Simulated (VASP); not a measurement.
# Si (Fd-3m) in VASP: G0W0 quasiparticle levels with PBEsol

Aim: the G0W0 quasiparticle levels of Si with PBEsol.

All numbers are computed with VASP 6.6.1; they aren't measurements. Logs are shortened: lines on timing, memory, paths and dates and some standing lists are left out, and cuts for length are marked.

### Step 1. The cell of the first run

The structure is cubic, space group Fd-3m (No. 227). Conventional cell: a = 5.379 Å, b = 5.379 Å, c = 5.379 Å, α = 90.00°, β = 90.00°, γ = 90.00°. Within 3.1 Å of Si (site symmetry -43m) lie 4 Si at 2.33 Å.

### Step 2. G0W0 quasiparticle levels, PBEsol

POSCAR

```
Si
1.0
    0.0000000000      2.6896621261      2.6896621261
    2.6896621261      0.0000000000      2.6896621261
    2.6896621261      2.6896621261      0.0000000000
Si
2
Direct
    0.0000000000      0.0000000000      0.0000000000
    0.2500000000      0.2500000000      0.2500000000
```

INCAR.step1

```
SYSTEM = Si
PREC = Accurate ; ENCUT = 500
EDIFF = 1E-8 ; ISMEAR = 0
SIGMA = 0.01 ; LREAL = .FALSE.
LASPH = .TRUE. ; NELM = 60
ALGO = Normal ; LWAVE = .TRUE.
LCHARG = .FALSE. ; GGA = PS
```

INCAR.step2

```
SYSTEM = Si
PREC = Accurate ; ENCUT = 500
EDIFF = 1E-8 ; ISMEAR = 0
SIGMA = 0.01 ; LREAL = .FALSE.
LASPH = .TRUE. ; NELM = 1
ALGO = Exact ; LWAVE = .TRUE.
LCHARG = .FALSE. ; GGA = PS
NBANDS = 217 ; LOPTICS = .TRUE.
ISTART = 1
```

INCAR.step3

```
SYSTEM = Si
PREC = Accurate ; ENCUT = 500
EDIFF = 1E-8 ; ISMEAR = 0
SIGMA = 0.01 ; LREAL = .FALSE.
LASPH = .TRUE. ; ALGO = EVGW0
LWAVE = .FALSE. ; LCHARG = .FALSE.
GGA = PS ; NELMGW = 1
NBANDS = 217 ; ENCUTGW = 180.0
NOMEGA = 96 ; PRECFOCK = Fast
ISTART = 1 ; NBANDSGW = 12
OMEGAMAX = 30
```

KPOINTS

```
regular mesh
0
G
  4 4 4
  0 0 0
```

Potentials or basis: VASP PAW PBE potentials, release 64 (Si_GW).

Launch:

```bash
> cat potpaw_PBE.64/Si_GW/POTCAR > POTCAR
> cp INCAR.step1 INCAR
> mpirun -np 1 vasp_std > vasp.out
> cp INCAR.step2 INCAR
> mpirun -np 1 vasp_std > vasp.out
> cp INCAR.step3 INCAR
> mpirun -np 1 vasp_std > vasp.out
```

OUTCAR:

```text
SYSTEM = Si
   PREC = Accurate
   ENCUT = 500
   EDIFF = 1E-8
   ISMEAR = 0
   LREAL = .FALSE.
   LASPH = .TRUE.
   GGA = PS
   NELMGW = 1
   ENCUTGW = 180.0
   PRECFOCK = Fast
   ISTART = 1

 ion  position               nearest neighbor table
   1  0.000  0.000  0.000-   2 2.33   2 2.33   2 2.33   2 2.33
   2  0.250  0.250  0.250-   1 2.33   1 2.33   1 2.33   1 2.33

  LATTYP: Found a face centered cubic cell.
 ALAT       =     5.3793242522

  Lattice vectors:

 A1 = (   0.0000000000,   2.6896621261,   2.6896621261)
 A2 = (   2.6896621261,   0.0000000000,   2.6896621261)
 A3 = (   2.6896621261,   2.6896621261,   0.0000000000)

Analysis of symmetry for initial positions (statically):
=====================================================================
 Subroutine PRICEL returns:
 Original cell was already a primitive cell.

 Routine SETGRP: Setting up the symmetry group for a
 face centered cubic supercell.

 Subroutine GETGRP returns: Found 48 space group operations
 (whereof 24 operations were pure point group operations)
 out of a pool of 48 trial point group operations.

The static configuration has the point symmetry T_d .
 The point group associated with its full space group is O_h .

Analysis of symmetry for dynamics (positions and initial velocities):
=====================================================================
 Subroutine PRICEL returns:
 Original cell was already a primitive cell.

 Routine SETGRP: Setting up the symmetry group for a
 face centered cubic supercell.

 Subroutine GETGRP returns: Found 48 space group operations
 (whereof 24 operations were pure point group operations)
 out of a pool of 48 trial point group operations.

The dynamic configuration has the point symmetry T_d .
 The point group associated with its full space group is O_h .

 Subroutine INISYM returns: Found 48 space group operations
[... 74 lines left out ...]
   ISPIN  =      1    spin polarized calculation?
   LNONCOLLINEAR =      F non collinear calculations
   LSORBIT =      F    spin-orbit coupling
   LASPH  =      T    aspherical Exc in radial PAW
   ENCUT  =  500.0 eV  36.75 Ry    6.06 a.u.   6.94  6.94  6.94*2*pi/ulx,y,z
   NELM   =     60;   NELMIN=  2; NELMDL=  0     # of ELM steps
   EDIFF  = 0.1E-07   stopping-criterion for ELM
   LREAL  =      F    real-space projection
   EDIFFG = 0.1E-06   stopping-criterion for IOM
   NSW    =      0    number of steps for IOM
   IBRION =     -1    ionic relax: 0-MD 1-quasi-New 2-CG
   NFREE  =      0    steps in history (QN), initial steepest desc. (CG)
   ISIF   =      0    stress and relaxation
   ISYM   =      3    0-nonsym 1-usesym 2-fastsym
   POTIM  = 0.5000    time-step for ionic-motion
   TEBEG  =    0.0;   TEEND  =   0.0 temperature during run
   PSTRESS=    0.0 pullay stress
   NELECT =       8.0000    total number of electrons
   NUPDOWN=      -1.0000    fix difference up-down
   EMIN   =  10.00;   EMAX   =-10.00  energy-range for DOS
   EFERMI =   0.00;   METHOD = LEGACY
   ISMEAR =     0;   SIGMA  =   0.01  broadening in eV -4-tet -1-fermi 0-gaus
   EFERMI_NEDOS =   21; number of points for ismear=-14 and -15
   IALGO  =     38    algorithm
   IMIX   =      4    mixing-type and parameters
     AMIX     =   0.40;   BMIX     =  1.00
     AMIX_MAG =   1.60;   BMIX_MAG =  1.00
  volume/ion in A,a.u.               =      19.46       131.31
  Fermi-wavevector in a.u.,A,eV,Ry     =   0.966193  1.825840 12.701425  0.933528
  Thomas-Fermi vector in A             =   2.095973
   LORBIT       =      0    0 simple, 1 ext, 2 COOP (PROOUT), +10 PAW based schemes
   GGA     = PS    functional components
   LHFCALC =     T    Hartree Fock is set to
   PRECFOCK=fast      Normal, Fast or Accurate (Low or Medium for compatibility)
   ENCUT4O =  -1.0   cutoff for four orbital integrals eV
   NKREDX  =     1    reduce k-point grid by
   NKREDY  =     1    reduce k-point grid by
   NKREDZ  =     1    reduce k-point grid by
   AEXX    =    1.0000 exact exchange contribution
   HFSCREEN=    0.0000 screening length (either q_TF or 0.3 A-1)
   HFSCREENC=   0.0000 screening length for correlation (either q_TF or 0.3 A-1)
   ENCUTFOCK=  -1.0 apply spherical cutoff to Coloumb kernel
   IVDW    =     0    specifies the selected vdW correction
   LEPSILON=     F    determine dielectric tensor
   LRPA    =     F    only Hartree local field effects (RPA)
   LRPAFORCE           =     F    calculate RPA forces
   ENCUTGW             = 180.0    cutoff for response function in eV
   ENCUTGWSOFT         = 144.0    soft cutoff for Coulomb kernel in GW response function in eV
   ENCUTLF             =  -1.0    cutoff for local field effects
   NELMGW              =     1    number of iterations in solving QP/BSE equation
   NELMHF              =     1    number of iterations in the inner HF iteration
   NKREDLFX            =     1    NKREDLFY  =   1   NKREDLFZ  =   1
 non-spin polarized calculation
 Gauss-broadening in eV      SIGMA  =   0.01
  energy-cutoff  :      500.00
  volume of cell :       38.92
 maximum number of plane-waves:       998
  NGX = 16; NGY = 16; NGZ = 16
   NGX = 13   NGY = 13   NGZ = 13
 maximum number of plane-waves:       222

 QP shifts <psi_nk| G(iteration)W_0 |psi_nk>: iteration 1
 for sc-GW calculations column KS-energies equals QP-energies in previous step
 and V_xc(KS)=  KS-energies - (<T + V_ion + V_H > + <T+V_H+V_ion>^1  + <V_x>^1)

 k-point   1 :       0.0000    0.0000    0.0000
  band No.  KS-energies  QP-energies   sigma(KS)   V_xc(KS)     V^pw_x(r,r')   Z            occupation Imag(sigma)

      1      -6.4514      -6.9400     -11.2426     -10.5306     -17.5889       0.6863       2.0000       1.2725
      2       5.7500       5.1812     -12.2274     -11.4798     -13.0749       0.7608       2.0000       0.0410
      3       5.7500       5.1812     -12.2274     -11.4798     -13.0749       0.7608       2.0000       0.0410
      4       5.7500       5.1812     -12.2274     -11.4798     -13.0749       0.7608       2.0000       0.0410
      5       8.2605       8.3795     -10.0753     -10.2325      -5.6444       0.7573       0.0000      -0.1018
      6       8.2605       8.3795     -10.0753     -10.2325      -5.6444       0.7573       0.0000      -0.1018
      7       8.2605       8.3795     -10.0753     -10.2325      -5.6444       0.7573       0.0000      -0.1018
      8       9.3946       9.6101     -10.8076     -11.0950      -5.7223       0.7496       0.0000      -0.1357
      9      13.4324      13.6102      -9.9185     -10.1560      -4.2586       0.7489       0.0000      -0.2591
     10      13.4324      13.6102      -9.9185     -10.1560      -4.2586       0.7489       0.0000      -0.2591
     11      13.5606      13.5138      -8.2338      -8.1734      -2.6906       0.7740       0.0000      -0.3263
     12      16.9156      16.8460      -8.7127      -8.6218      -2.3007       0.7662       0.0000      -0.6391
[... 100 lines left out ...]
      1      -1.9971      -2.5115     -11.7977     -11.0570     -16.1456       0.6944       2.0000       0.5320
      2      -1.9971      -2.5115     -11.7977     -11.0570     -16.1456       0.6944       2.0000       0.5320
      3       1.7016       1.1542     -10.8708     -10.1255     -12.9882       0.7344       2.0000       0.1271
      4       1.7016       1.1542     -10.8708     -10.1255     -12.9882       0.7344       2.0000       0.1271
      5       9.9071       9.9346      -9.7739      -9.8100      -5.0031       0.7596       0.0000      -0.1381
      6       9.9071       9.9346      -9.7739      -9.8100      -5.0031       0.7596       0.0000      -0.1381
      7      10.7769      10.9155     -10.0505     -10.2370      -4.6937       0.7431       0.0000      -0.1909
      8      10.7769      10.9155     -10.0505     -10.2370      -4.6937       0.7431       0.0000      -0.1909
      9      16.4480      16.5399     -10.7085     -10.8341      -3.8939       0.7320       0.0000      -0.6082
     10      16.4480      16.5399     -10.7085     -10.8341      -3.8939       0.7320       0.0000      -0.6082
     11      18.9564      19.0695     -10.4483     -10.6019      -3.4055       0.7362       0.0000      -0.8008
     12      18.9564      19.0695     -10.4483     -10.6019      -3.4055       0.7362       0.0000      -0.8008
```

OUTCAR.step1:

```text
SYSTEM = Si
   PREC = Accurate
   ENCUT = 500
   EDIFF = 1E-8
   ISMEAR = 0
   LREAL = .FALSE.
   LASPH = .TRUE.
[... 291 lines left out ...]
      0.00000      0.00000      0.00000         0.000000      0.000000      0.000000
      1.34483      1.34483      1.34483        -0.000000     -0.000000     -0.000000
 -----------------------------------------------------------------------------------
    total drift:                                0.000000      0.000000     -0.000000

  FREE ENERGIE OF THE ION-ELECTRON SYSTEM (eV)
  ---------------------------------------------------
  free  energy   TOTEN  =       -11.2818117070 eV

  energy  without entropy=      -11.2818117070  energy(sigma->0) =      -11.28181171
```

Wall time 3.3 min (1 thread of AMD EPYC 7R13 (Zen 3), shared host); peak memory 0.5 GiB.

Results:

```yaml
Quasiparticle_gap: 1.13 eV
Least_direct_quasiparticle_gap: 3.20 eV
Band_gap_of_the_starting_levels_on_the_mesh: 0.51 eV
Least_direct_gap_of_the_starting_levels_on_the_mesh: 2.51 eV
```

Caveat: the k points lie up to 0.51 Å⁻¹ apart; screening cutoff and mesh are small and nothing is extrapolated, so the quasiparticle values aren't converged.

Checking the settings:

The output of the VASP run above holds a warning:

```
Automatic setting of frequency mesh for GW failed. Frequency mesh
properly not suitable for determining QP energies. Consider
increasing number of kpoints.
```

The frequency grid, with NOMEGA = 96 and OMEGAMAX = 30, is too coarse for a Kohn–Sham gap of 0.51 eV. The warning speaks of k-points, but it appears when OMEGAMAX/NOMEGA is more than about half the Kohn–Sham gap, and a denser frequency grid ends it on the same k mesh.

The run was repeated with this line in the INCAR, and nothing else changed:

```
NOMEGA = 192
```

The warning no longer appears. A third run, with NOMEGA = 288, tests whether that is enough.

|  | first run | second run | third run |
| --- | --- | --- | --- |
| quasiparticle gap (eV) | 1.13 | 1.12 | 1.12 |
| least direct quasiparticle gap (eV) | 3.20 | 3.18 | 3.18 |

Here the coarse grid did little harm: the three values of the gap lie within 0.01 eV, and those of the direct gap within 0.02 eV. That could only be known by checking. The k mesh, the bands and the response cutoff are unchanged, so this says nothing about their convergence.

All runs used VASP 6.6.1, the later ones in a build with local bug fixes that don't change this comparison. The second took 157 s on one core of an Intel Xeon 6975P-C, on a shared host.
